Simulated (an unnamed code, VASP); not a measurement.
**W2N in two plane-wave programs**

Aim: how closely do two programs agree when they are given the same cell, functional and k mesh? The cell is taken from a series of runs on this material, whose earlier steps may have relaxed, scaled, displaced or heated it; both programs get it as it stands.

Calculated with the unnamed code; plane waves, with VASP 6.6.1 beside it; PBE.

### 1. The structure

The cell holds 3 atoms: 1 N and 2 W. Its edges and angles: a = 2.780 Å, b = 2.885 Å, c = 29.624 Å, α = 90.0°, β = 90.0°, γ = 118.8°. Vacuum lies along c.

Structure file:

```cif
data_structure
_symmetry_space_group_name_H-M 'P 1'
_symmetry_Int_Tables_number 1
_cell_length_a 2.7797
_cell_length_b 2.8845
_cell_length_c 29.6237
_cell_angle_alpha 90.000
_cell_angle_beta 90.000
_cell_angle_gamma 118.805
_cell_volume 208.14
loop_
_atom_site_label
_atom_site_type_symbol
_atom_site_fract_x
_atom_site_fract_y
_atom_site_fract_z
_atom_site_occupancy
N1 N 0.00000 0.00000 0.33757 1
W2 W 0.32279 0.64559 0.38448 1
W3 W 0.67721 0.35441 0.29065 1
```

### 2. The unnamed code: zone-centre phonons, PBE

The unnamed code runs on its PAW soft_1 files.

Second derivatives magnify differences that forces hide, and they need a tight electronic threshold.

Input file input.yaml:

```yaml
crystal:
  lattice:
    - [2.7796736243, 0.0, 0.0]
    - [-1.3898368121, 2.5276313714, 0.0]
    - [0.0, 0.0, 29.6237063742]
  atoms:
    - { symbol: "N", position: [0.0, 0.0, 0.3375674831] }
    - { symbol: W, position: [0.3227949963, 0.6455899925, 0.3844807159] }
    - { symbol: W, position: [0.6772050037, 0.3544100075, 0.2906542503] }
  periodic: [true, true, false]
kpoints:
  mp_grid: { grid: [18, 18, 1] }
hamiltonian:
  xc: pbe
  pseudopotentials: { kind: paw, paw: { folder: soft_1 } }
scf:
  occupations: { method: methfessel_paxton, width: 0.2 }
output:
  eigenvalues: true
phonons:
  method: dfpt
```

On the command line:

```sh
> dft run input.yaml --threads 4 --pin off --max-ram 16384MiB --backend cpu --events-out ev --progress --plain --runs-dir out
```

Numbers of over 12 decimals in the logs are rounded to 6 here.

Output:

```text
Warning: crystal.symmetry: narrowed to the stabiliser of the run's FFT grids — unitary ops 4 → 2. A phonons.method: dfpt run fills in the rows of the dynamical matrix that it does not solve by its symmetry operations, which is exact only for operations that map its FFT grids onto themselves: filled in by any other, the frequencies could depend on the order in which like atoms are typed, or, by more than the grids' own error, on where the crystal sits among the grids' points. Excluded: 2 operations. The run can therefore solve more perturbations, solve them on more k-points, or both, and cost more. [rest of the remark cut]
Engine: dft, aarch64-unknown-linux-gnu
Pseudopotentials: kind: paw
Pseudopotential: N, paw, valence charge 5, recommended cutoff 420 eV (normal), soft_1/N.paw
Pseudopotential: W, paw, valence charge 14, recommended cutoff 420 eV (normal), soft_1/W.paw
Functional definition: PBE
  parameter kappa = 0.804
  parameter beta = 0.066725
  exchange = pbe_x(kappa = kappa, mu = beta*pi^2/3)
  correlation = pbe_c(beta = beta)
Crystal: 3 atoms, lattice volume = 208.136 Å³
Basis set: ecut = 420 eV, 4091 PW (Γ), exchange–correlation on 40×40×400 points (8 copies of the dense FFT grid, shifted against one another)
Bands: 21, of which v1, the nominal top of the filled ones, is band 17 counted from 1 (16 counted from 0)
Symmetry: 4 space group operations
k-points: 91 of 324 (irreducible under 2 space group operations, time reversal used)
Non-local potential: N, projectors of the file, l = 0: 2, l = 1: 2, l = 2: 1
Non-local potential: W, projectors of the file, l = 0: 3, l = 1: 2, l = 2: 2, l = 3: 1
PAW form: soft (Blöchl's): semilocal exchange-correlation on the pseudo side does not see the compensation charge
PAW one-centre angular grid: N, 110 points (default); XC on 64 Gauss nodes
PAW one-centre angular grid: W, 590 points (default); XC on 64 Gauss nodes
Initial density: superposition of atomic densities (neutral atoms: chi_scale 0, normalization atom)
Initial wavefunctions: pseudopotential atomic-orbital guess
Functional: x = pbe(κ = 0.804, μ = 0.219515), c = pbe(β = 0.066725)
SCF iter   1: F=—  HF=-21154.753253 eV  |F-HF|=—  |Δ(HF+E_count)|=         —  Δρ=5.34e-2  dr2=8.13e0  ethr=3.10e-3  ⟨swp⟩=11.7  Hψ=15616  notcnv=0
preconditioner: auto → LDOS  [metal: Δε(μ)=0.010 eV  Ē_g=8.246 eV  σ=0.200 eV  W_gap=0.04  n_scr=18 (ndim 8)  ℏωp=10.6 eV  f_vac=0.741  D(μ)=2.03/eV (n_scr^D=12)  β→1.0]
SCF iter   2: F=—  HF=-21153.135729 eV  |F-HF|=—  |Δ(HF+E_count)|=    1.62e0  S|Δr|=    0.00e0  Δρ=2.85e-2  dr2=1.33e0  ethr=3.10e-3  ⟨swp⟩=11.7  Hψ=24201  notcnv=0
automatic band count: the SCF goes on with 25 bands, as 21 were too few: they end inside the smearing window of the response
SCF iter   3: F=—  HF=-21152.868749 eV  |F-HF|=—  |Δ(HF+E_count)|=   2.67e-1  S|Δr|=    0.00e0  Δρ=3.61e-3  dr2=2.92e-2  ethr=3.10e-3  ⟨swp⟩=3.5  Hψ=5488  notcnv=0  defer=173
SCF iter   4: F=—  HF=-21152.874336 eV  |F-HF|=—  |Δ(HF+E_count)|=   5.59e-3  S|Δr|=    0.00e0  Δρ=1.28e-3  dr2=5.17e-3  ethr=8.85e-5  ⟨swp⟩=3.2  Hψ=4413  notcnv=0  defer=173
SCF iter   5: F=—  HF=-21152.873169 eV  |F-HF|=—  |Δ(HF+E_count)|=   1.17e-3  S|Δr|=    0.00e0  Δρ=4.61e-4  dr2=2.69e-4  ethr=1.57e-5  ⟨swp⟩=4.1  Hψ=4803  notcnv=0  defer=173
SCF iter   6: F=—  HF=-21152.873248 eV  |F-HF|=—  |Δ(HF+E_count)|=   7.91e-5  S|Δr|=    0.00e0  Δρ=1.74e-4  dr2=7.07e-5  ethr=8.15e-7  ⟨swp⟩=3.3  Hψ=4664  notcnv=0  defer=173
SCF iter   7: F=—  HF=-21152.873237 eV  |F-HF|=—  |Δ(HF+E_count)|=   1.10e-5  S|Δr|=    0.00e0  Δρ=6.13e-5  dr2=7.32e-6  ethr=2.14e-7  ⟨swp⟩=4.2  Hψ=4564  notcnv=0  defer=173
SCF iter   8: F=—  HF=-21152.873243 eV  |F-HF|=—  |Δ(HF+E_count)|=   5.99e-6  S|Δr|=    0.00e0  Δρ=1.32e-5  dr2=6.09e-7  ethr=2.22e-8  ⟨swp⟩=3.4  Hψ=4379  notcnv=0  defer=173
SCF iter   9: F=—  HF=-21152.873211 eV  |F-HF|=—  |Δ(HF+E_count)|=   3.18e-5  S|Δr|=    0.00e0  Δρ=2.70e-6  dr2=1.31e-8  ethr=1.84e-9  ⟨swp⟩=4.0  Hψ=5172  notcnv=0  defer=173
SCF iter  10: F=—  HF=-21152.873211 eV  |F-HF|=—  |Δ(HF+E_count)|=   1.30e-9  S|Δr|=    0.00e0  Δρ=6.12e-7  dr2=8.42e-10  ethr=3.98e-11  ⟨swp⟩=4.4  Hψ=5327  notcnv=0  defer=173
SCF iter  11: F=—  HF=-21152.873211 eV  |F-HF|=—  |Δ(HF+E_count)|=   2.70e-9  S|Δr|=    0.00e0  Δρ=9.46e-8  dr2=1.41e-11  ethr=2.55e-12  ⟨swp⟩=3.8  Hψ=5193  notcnv=0  defer=173
SCF iter  12: F=-21152.873211 eV  HF=-21152.873211 eV  |F-HF|=7.28e-12  |Δ(HF+E_count)|=  5.75e-10  S|Δr|=    0.00e0  Δρ=2.01e-8  dr2=5.79e-13  ethr=1.00e-12  ⟨swp⟩=25.8  Hψ=20463  notcnv=0
SCF 1 converged in 12 iterations: F = -21152.873211 eV  dr2 = 5.79e-13
  greatest PAW one-centre occupation: 0.999 electrons in one spin orbital (limit 2), on the W atom at site 2 (counted from 0), in its partial waves of l = 0
DFPT response loops at Γ: preconditioner auto → none (partly filled bands, converged f_vac=0.749); β = 0.50; Broyden in place of MSR1
SCF converged after 12 iterations
Stability not checked: this state was not tested for a lower state beside it, because cold or Methfessel-Paxton smearing, or corrected tetrahedra, fill the levels in a way that the test cannot read (fill_not_monotonic; see scf.lower_state_search)
Free energy (F): -21152.873211 eV
Harris-Foulkes:  -21152.873211 eV  (|F-HF|=7.28e-12)
Internal energy: -21152.875052 eV  (E = F + TS)
E sigma→0 (E₀):  -21152.873671 eV
Entropy (-TS):   0.001841 eV (0.614 meV/atom)
Fermi energy:    -5.188721 eV
Step filling:    the computed levels leave a gap of 0.0489 eV = 0.2 smearing widths at the electron count; against every level under it full and every level over it empty, smearing changes F+E_penalty+E_count by +1.557 meV and its σ→0 estimate by +1.097 meV
--- Per-component energies (eV) ---
  E_band       = -1034.464482
  E_kinetic    = 967.187927
  E_local      = -83165.049705  (includes V_loc(G=0)·N_el)
  E_nonlocal   = -15.317770
  E_hartree    = 41027.718112
  E_xc         = -590.832916
  E_vxc        = -532.799132  (∫ρ·V_xc dr)
  E_paw        = -17283.077280  (= ΣΔE_a)
  E_vpaw       = -343.923082  (= ΣTr[D̂ρ^β])
  E_aug_tail   = 0.001127  (compensation charges beyond the density's cutoff)
  E_ewald      = 37906.495452
  E_smearing   = 0.001841  (= −TS)
  E_closure    = 0.000000  (closes the sum)
  Σ components = -21152.873211   (vs F -21152.873211, Δ=0.00e0)
--- Band table (eV; the first three rows and the last of 91) ---
  k-point 0: bands = [... 13 lower, -6.9727, -6.6884, -6.5211, -5.9458, -5.8162, -4.9974, -4.1920, -4.0421, ... 4 higher]
  k-point 1: bands = [... 13 lower, -7.1628, -6.6862, -6.5857, -5.8325, -5.7179, -5.1804, -4.2708, -3.8129, ... 4 higher]
  k-point 2: bands = [... 13 lower, -7.6272, -6.8687, -6.4806, -5.6550, -5.4278, -5.3466, -4.4043, -3.4549, ... 4 higher]
  k-point 90: bands = [... 13 lower, -7.3597, -7.0161, -6.4572, -4.9071, -4.0118, -3.5763, -2.2131, -2.0069, ... 4 higher]
  ° read free of the cell's end (the report's vacuum.weakly_bound_levels)
--- Phonons (Γ-DFPT): 9 representative perturbations + reference, on 91 of 324 k-points (Σ response iterations 47) ---
  ASR residual: 6.835e-5 → 0.000e0 eV/Å²; symmetrization residual: 9.498e-6 eV/Å²
  The last average, over the group as it would stand without the narrowing to the FFT grids, took up to 3.200e-6 eV/Å² of the zone centre's force constants
  ASR residual per site (eV/Å²): 3.68e-5 6.81e-5 6.84e-5
  Γ frequencies (cm⁻¹): 0.00 0.00 0.00 75.05 90.79 140.61 184.34 320.39 600.22
  non-analytic LO–TO correction: not included (Born effective charges unavailable; polar crystals: no LO–TO splitting at Γ)
```

Run time: 2.2 min. Hardware: 4 threads of Arm Neoverse V1, shared host; peak memory 1.4 GiB.

(Continued in part 2 of 2.)

[Lines on the potential files, build, host, timing and source positions are cut from VASP's logs without a mark.]

[Logs are printed without paths, hosts, clocks, repeated set-up lines and the standing remarks that a program may print on its own settings, such as how far it seeks lower states.]

[Hosts, paths, dates, database ids (printed as entryN), source tags and the programs' standing remarks are cut or masked in the printed files.]

[VASP runs that did not converge can be left out without a line of their own.]
